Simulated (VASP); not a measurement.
# Al8H in VASP: relaxation of the atoms with PBE

Aim: the relaxation of the atoms of Al8H with PBE.

All numbers are computed with VASP 6.6.1; they aren't measurements. Logs are shortened: lines on timing, memory, paths and dates and some standing lists are left out, and cuts for length are marked.

## (1) The cell of the first run

The cell holds a slab with vacuum, 9 atoms: a = 2.854 Å, b = 2.854 Å, c = 31.975 Å, α = 90.00°, β = 90.00°, γ = 120.00°.

## (2) Relaxation of the atoms, PBE

INCAR

```
PREC = Accurate
ENCUT = 520
EDIFF = 1E-6
ISMEAR = 0
SIGMA = 0.1
LREAL = False
LASPH = True
NELM = 60
ALGO = Fast
ISIF = 2
LWAVE = False
LCHARG = False
LDIPOL = True
IDIPOL = 3
DIPOL = 0.5 0.5 0.415
GGA = PE
IBRION = 2
NSW = 50
EDIFFG = -0.025
```

KPOINTS

```
regular mesh
0
Gamma
  9 9 1
```

POSCAR

```
Al8H
1.0
    2.8535431553      0.0000000000      0.0000000000
   -1.4267715776      2.4712408633      0.0000000000
    0.0000000000      0.0000000000     31.9749291745
Al H
8 1
Selective dynamics
Direct
    0.3333333333      0.6666666667      0.1250980097  F F F
    0.0000000000      0.0000000000      0.1984481219  F F F
    0.6666666667      0.3333333333      0.2717982342  F F F
    0.0000000000      0.0000000000      0.3451483464  F F F
    0.3333333333      0.6666666667      0.4179223923  F F F
    0.0000000000      0.0000000000      0.4916598226  F F F
    0.6666666667      0.3333333333      0.5654146322  F F F
    0.0000000000      0.0000000000      0.6403432221  T T T
    0.0000000000      0.3333333333      0.6774671513  F F T
```

Potentials or basis: VASP PAW PBE potentials, release 64 (Al, H).

The run is started by

```sh
> cat potpaw_PBE.64/Al/POTCAR potpaw_PBE.64/H/POTCAR > POTCAR
> mpirun -np 1 vasp_std > vasp.out
```

OUTCAR:

```text
PREC = Accurate
   ENCUT = 520
   EDIFF = 1E-6
   ISMEAR = 0
   LREAL = False
   LASPH = True
   NELM = 60
   ISIF = 2
   GGA = PE
   IBRION = 2
   NSW = 50
   EDIFFG = -0.025

 ion  position               nearest neighbor table
   1  0.333  0.667  0.125-   2 2.87   2 2.87   2 2.87
   2  0.000  0.000  0.198-   1 2.87   1 2.87   1 2.87   3 2.87   3 2.87   3 2.87
   3  0.667  0.333  0.272-   4 2.87   4 2.87   4 2.87   2 2.87   2 2.87   2 2.87
   4  0.000  0.000  0.345-   5 2.85   5 2.85   5 2.85   3 2.87   3 2.87   3 2.87
   5  0.333  0.667  0.418-   4 2.85   4 2.85   4 2.85   6 2.88   6 2.88   6 2.88
   6  0.000  0.000  0.492-   5 2.88   5 2.88   5 2.88   7 2.88   7 2.88   7 2.88
   7  0.667  0.333  0.565-   6 2.88   6 2.88   6 2.88   8 2.91   8 2.91   8 2.91
   8  0.000  0.000  0.640-   9 1.52   7 2.91   7 2.91   7 2.91
   9  0.000  0.333  0.677-   8 1.52

  LATTYP: Found a hexagonal cell.
 ALAT       =     2.8535431553
 C/A-ratio  =    11.2053427736

  Lattice vectors:

 A1 = (   2.8535431553,   0.0000000000,   0.0000000000)
 A2 = (  -1.4267715776,   2.4712408633,   0.0000000000)
 A3 = (   0.0000000000,   0.0000000000,  31.9749291745)

Analysis of symmetry for initial positions (statically):
=====================================================================
 Subroutine PRICEL returns:
 Original cell was already a primitive cell.

 Routine SETGRP: Setting up the symmetry group for a
 hexagonal supercell.

 Subroutine GETGRP returns: Found  1 space group operations
 (whereof  1 operations were pure point group operations)
 out of a pool of 24 trial point group operations.

The static configuration has the point symmetry C_1 .

Analysis of symmetry for dynamics (positions and initial velocities):
=====================================================================
 Subroutine PRICEL returns:
 Original cell was already a primitive cell.

 Routine SETGRP: Setting up the symmetry group for a
 hexagonal supercell.

 Subroutine GETGRP returns: Found  1 space group operations
 (whereof  1 operations were pure point group operations)
 out of a pool of 24 trial point group operations.

The dynamic configuration has the point symmetry C_1 .

Analysis of constrained symmetry for selective dynamics:
=====================================================================
 Subroutine PRICEL returns:
 Original cell was already a primitive cell.

 Routine SETGRP: Setting up the symmetry group for a
 hexagonal supercell.

 Subroutine GETGRP returns: Found  1 space group operations
 (whereof  1 operations were pure point group operations)
 out of a pool of 24 trial point group operations.

The constrained configuration has the point symmetry C_1 .

 Subroutine INISYM returns: Found  1 space group operations
 (whereof  1 operations are pure point group operations),
 and found     1 'primitive' translations

----------------------------------------------------------------------------------------

                                     Primitive cell

  volume of cell :     225.4806

  direct lattice vectors                    reciprocal lattice vectors
     2.853543155  0.000000000  0.000000000     0.350441520  0.202327506  0.000000000
    -1.426771578  2.471240863  0.000000000     0.000000000  0.404655012  0.000000000
     0.000000000  0.000000000 31.974929175     0.000000000  0.000000000  0.031274502

  length of vectors
     2.853543155  2.853543155 31.974929175     0.404655012  0.404655012  0.031274502

  position of ions in fractional coordinates (direct lattice)
     0.333333333  0.666666667  0.125098010
     0.000000000  0.000000000  0.198448122
     0.666666667  0.333333333  0.271798234
     0.000000000  0.000000000  0.345148346
     0.333333333  0.666666667  0.417922392
     0.000000000  0.000000000  0.491659823
     0.666666667  0.333333333  0.565414632
     0.000000000  0.000000000  0.640343222
[... 74 lines left out ...]
   NGXF,Y,Z  is equivalent  to a cutoff of  27.96, 27.96, 24.96 a.u.
 SYSTEM =  unknown system
   PREC   = accura    normal or accurate (medium, high low for compatibility)
   ISTART =      0    job   : 0-new  1-cont  2-samecut
   ICHARG =      2    charge: 1-file 2-atom 10-const
   ISPIN  =      1    spin polarized calculation?
   LNONCOLLINEAR =      F non collinear calculations
   LSORBIT =      F    spin-orbit coupling
   LASPH  =      T    aspherical Exc in radial PAW
   ENCUT  =  520.0 eV  38.22 Ry    6.18 a.u.   5.31  5.31 59.45*2*pi/ulx,y,z
   NELM   =     60;   NELMIN=  2; NELMDL= -5     # of ELM steps
   EDIFF  = 0.1E-05   stopping-criterion for ELM
   LREAL  =      F    real-space projection
   EDIFFG = -.3E-01   stopping-criterion for IOM
   NSW    =     50    number of steps for IOM
   IBRION =      2    ionic relax: 0-MD 1-quasi-New 2-CG
   NFREE  =      1    steps in history (QN), initial steepest desc. (CG)
   ISIF   =      2    stress and relaxation
   ISYM   =      2    0-nonsym 1-usesym 2-fastsym
   POTIM  = 0.5000    time-step for ionic-motion
   TEBEG  =    0.0;   TEEND  =   0.0 temperature during run
   PSTRESS=    0.0 pullay stress
   NELECT =      25.0000    total number of electrons
   NUPDOWN=      -1.0000    fix difference up-down
   EMIN   =  10.00;   EMAX   =-10.00  energy-range for DOS
   EFERMI =   0.00;   METHOD = LEGACY
   ISMEAR =     0;   SIGMA  =   0.10  broadening in eV -4-tet -1-fermi 0-gaus
   EFERMI_NEDOS =   21; number of points for ismear=-14 and -15
   IALGO  =     68    algorithm
   IMIX   =      4    mixing-type and parameters
     AMIX     =   0.40;   BMIX     =  1.00
     AMIX_MAG =   1.60;   BMIX_MAG =  1.00
  volume/ion in A,a.u.               =      25.05       169.07
  Fermi-wavevector in a.u.,A,eV,Ry     =   0.786475  1.486223  8.415795  0.618544
  Thomas-Fermi vector in A             =   1.891021
   LORBIT       =      0    0 simple, 1 ext, 2 COOP (PROOUT), +10 PAW based schemes
   GGA     = PE    functional components
   LHFCALC =     F    Hartree Fock is set to
   AEXX    =    0.0000 exact exchange contribution
   IVDW    =     0    specifies the selected vdW correction
   LEPSILON=     F    determine dielectric tensor
   LRPA    =     F    only Hartree local field effects (RPA)
 conjugate gradient relaxation of ions
 non-spin polarized calculation
 RMM-DIIS sequential band-by-band and
 Gauss-broadening in eV      SIGMA  =   0.10
  energy-cutoff  :      520.00
  volume of cell :      225.48
 maximum number of plane-waves:      6109
 NGX is ok and might be reduce to    24
   NGX = 11   NGY = 11   NGZ =119

--------------------------------------- Ionic step        1  -------------------------------------------

 number of electron      25.0000000 magnetization

 Free energy of the ion-electron system (eV)
  ---------------------------------------------------
  ext. energy  EPLUGINS =         0.00000000
  ---------------------------------------------------
  free energy    TOTEN  =       -31.98101880 eV

  energy without entropy =      -31.95660674  energy(sigma->0) =      -31.96881277

------------------------ aborting loop because EDIFF is reached ----------------------------------------

  FORCE on cell =-STRESS in cart. coord.  units (eV):
  Direction    XX          YY          ZZ          XY          YZ          ZX
  --------------------------------------------------------------------------------------
  -------------------------------------------------------------------------------------
  Total       -1.0173865     -0.4114352      2.1469119      0.0730137      1.2092908     -0.7614402
  in kB       -7.2291534     -2.9234986     15.2551222      0.5188070      8.5927511     -5.4104984
  external PRESSURE =       1.7008234 kB  Pullay stress =       0.0000000 kB
[... 110 lines left out ...]
  FREE ENERGIE OF THE ION-ELECTRON SYSTEM (eV)
  ---------------------------------------------------
  free  energy   TOTEN  =       -32.1052120474 eV

  energy  without entropy=      -32.0806690853  energy(sigma->0) =      -32.09294057

 dipolmoment           0.000000      0.000000     -0.005018 electrons x Angstroem

[... ionic steps 4 to 28 ...]

--------------------------------------- Ionic step       29  -------------------------------------------

 number of electron      25.0000000 magnetization

------------------------ aborting loop because EDIFF is reached ----------------------------------------

 vacuum level on the upper side and lower side of the slab       (xc-potential included)         0.026        -0.044

  FORCE on cell =-STRESS in cart. coord.  units (eV):
  Direction    XX          YY          ZZ          XY          YZ          ZX
  --------------------------------------------------------------------------------------
  -------------------------------------------------------------------------------------
  Total       -1.2560862     -1.3256226      0.9040634      0.5314407      0.3610503     -0.2806825
  in kB       -8.9252606     -9.4193594      6.4239237      3.7762113      2.5654833     -1.9944208
  external PRESSURE =      -3.9735654 kB  Pullay stress =       0.0000000 kB
[... 73 lines left out ...]
--------------------------------------- Ionic step       31  -------------------------------------------

 number of electron      24.9999999 magnetization

 dipolmoment           0.000000      0.000000      0.003133 electrons x Angstroem

 Free energy of the ion-electron system (eV)
  ---------------------------------------------------
  ext. energy  EPLUGINS =         0.00000000
  ---------------------------------------------------
  free energy    TOTEN  =       -32.13745883 eV

  energy without entropy =      -32.11193842  energy(sigma->0) =      -32.12469862

 E-fermi :   3.1041     XC(G=0):  -6.6712

 val. band max:        3.1019982667   @ k =   0.4444   0.1111   0.0000
 cond. band min:       3.1159789011   @ k =  -0.1111  -0.4444   0.0000
 fundamental gap:      0.0139806344
 Fermi energy:         3.1040727199

 k-point     1 :       0.0000    0.0000    0.0000
  band No.  band energies     occupation
      1      -7.9709      2.00000
      2      -7.7722      2.00000
      3      -7.3888      2.00000
      4      -6.8022      2.00000
      5      -6.0364      2.00000
      6      -5.0900      2.00000
[... 457 lines left out ...]
      4      -3.0757      2.00000
      5      -2.3388      2.00000
      6      -1.4414      2.00000
[... 9 lines left out ...]
     16       4.1337      0.00000
     17       4.8923      0.00000

 [... further k-points ...]

------------------------ aborting loop because EDIFF is reached ----------------------------------------

 vacuum level on the upper side and lower side of the slab       (xc-potential included)        -0.188        -0.264

  FORCE on cell =-STRESS in cart. coord.  units (eV):
  Direction    XX          YY          ZZ          XY          YZ          ZX
  --------------------------------------------------------------------------------------
  -------------------------------------------------------------------------------------
  Total       -1.2745230     -1.3808517      0.8288727      0.5494564      0.3225629     -0.2430772
  in kB       -9.0562654     -9.8117959      5.8896474      3.9042235      2.2920065     -1.7272123
  external PRESSURE =      -4.3261380 kB  Pullay stress =       0.0000000 kB
[... 24 lines left out ...]
  FREE ENERGIE OF THE ION-ELECTRON SYSTEM (eV)
  ---------------------------------------------------
  free  energy   TOTEN  =       -32.1374588298 eV

  energy  without entropy=      -32.1119384199  energy(sigma->0) =      -32.12469862

 reached required accuracy - stopping structural energy minimisation

 vacuum level on the upper side and lower side of the slab         7.057         6.979
```

Run time: 1.8 h. Hardware: 1 thread of Oxide Virtual Turin-like, shared host; peak memory 0.43 GiB.

What came out:

| Item | Value |
| --- | --- |
| Free energy | -32.1375 eV |
| Energy gained by relaxing | 17.4 meV/atom |
| Ionic steps | 31 |

Step by step:
```tsv
step	energy change (eV)	largest force on free atoms (eV/Å)	pressure (GPa)
1	0.0000	1.8959	0.17
2	-0.1242	0.0859	-0.35
3	-0.1242	0.0835	-0.34
4	-0.1246	0.0829	-0.35
5	-0.1256	0.0823	-0.36
6	-0.1276	0.0854	-0.38
7	-0.1314	0.1027	-0.41
8	-0.1384	0.1434	-0.47
9	-0.1422	0.2674	-0.47
10	-0.1433	0.1781	-0.50
11	-0.1445	0.2100	-0.49
12	-0.1452	0.1898	-0.50
13	-0.1463	0.1426	-0.50
14	-0.1465	0.1288	-0.50
15	-0.1469	0.1117	-0.51
16	-0.1478	0.0715	-0.52
17	-0.1476	0.1156	-0.54
18	-0.1480	0.0648	-0.53
19	-0.1485	0.0597	-0.53
20	-0.1496	0.0543	-0.51
21	-0.1507	0.0788	-0.47
22	-0.1515	0.0550	-0.47
23	-0.1517	0.0754	-0.47
24	-0.1522	0.0721	-0.46
25	-0.1535	0.0670	-0.43
26	-0.1540	0.0725	-0.37
27	-0.1541	0.0698	-0.39
28	-0.1548	0.0539	-0.39
29	-0.1557	0.0700	-0.40
30	-0.1561	0.0536	-0.41
31	-0.1564	0.0173	-0.43
```

Final structure:
```
Al H
1.0
     2.85354    0.00000    0.00000
    -1.42677    2.47124    0.00000
     0.00000    0.00000   31.97493
Al H
8 1
Direct
  0.33333 0.66667 0.12510
  0.00000 0.00000 0.19845
  0.66667 0.33333 0.27180
  0.00000 0.00000 0.34515
  0.33333 0.66667 0.41792
  0.00000 0.00000 0.49166
  0.66667 0.33333 0.56541
  0.08111 0.88547 0.63965
  0.00000 0.33333 0.67494
```

Caveat: the highest band isn't always empty, so the run may have too few bands.

A second look at the settings:

The output of the VASP run above holds a warning:

```
Your highest band is occupied at some k-points! Unless you are
performing a calculation for an insulator or semiconductor, without
unoccupied bands, you have included TOO FEW BANDS!! Please increase
the parameter NBANDS in file INCAR to ensure that the highest band
is unoccupied at all k-points. It is always recommended to include
a few unoccupied bands to accelerate the convergence of
molecular-dynamics runs (even for insulators or semiconductors),
since the presence of unoccupied bands improves wavefunction
prediction and helps to suppress 'band-crossings'.
```

With 17 bands the highest one wasn't always empty. A run without an empty band can't tell whether further states should be occupied, and if they should, its results are off.

So the calculation was run again with this line in the INCAR, and nothing else changed:

```
NBANDS = 24
```

The warning no longer appears.

|  | first run | second run |
| --- | --- | --- |
| energy per atom, σ → 0 (eV) | -3.5694 | -3.5695 |
| pressure (GPa) | -0.43 | -0.40 |

Here the changes are small in absolute terms, which could only be known by checking.

Both runs used VASP 6.6.1, the later one in a build with local bug fixes. The second took 51 min on one core of an Intel Xeon 6975P-C, on a shared host.
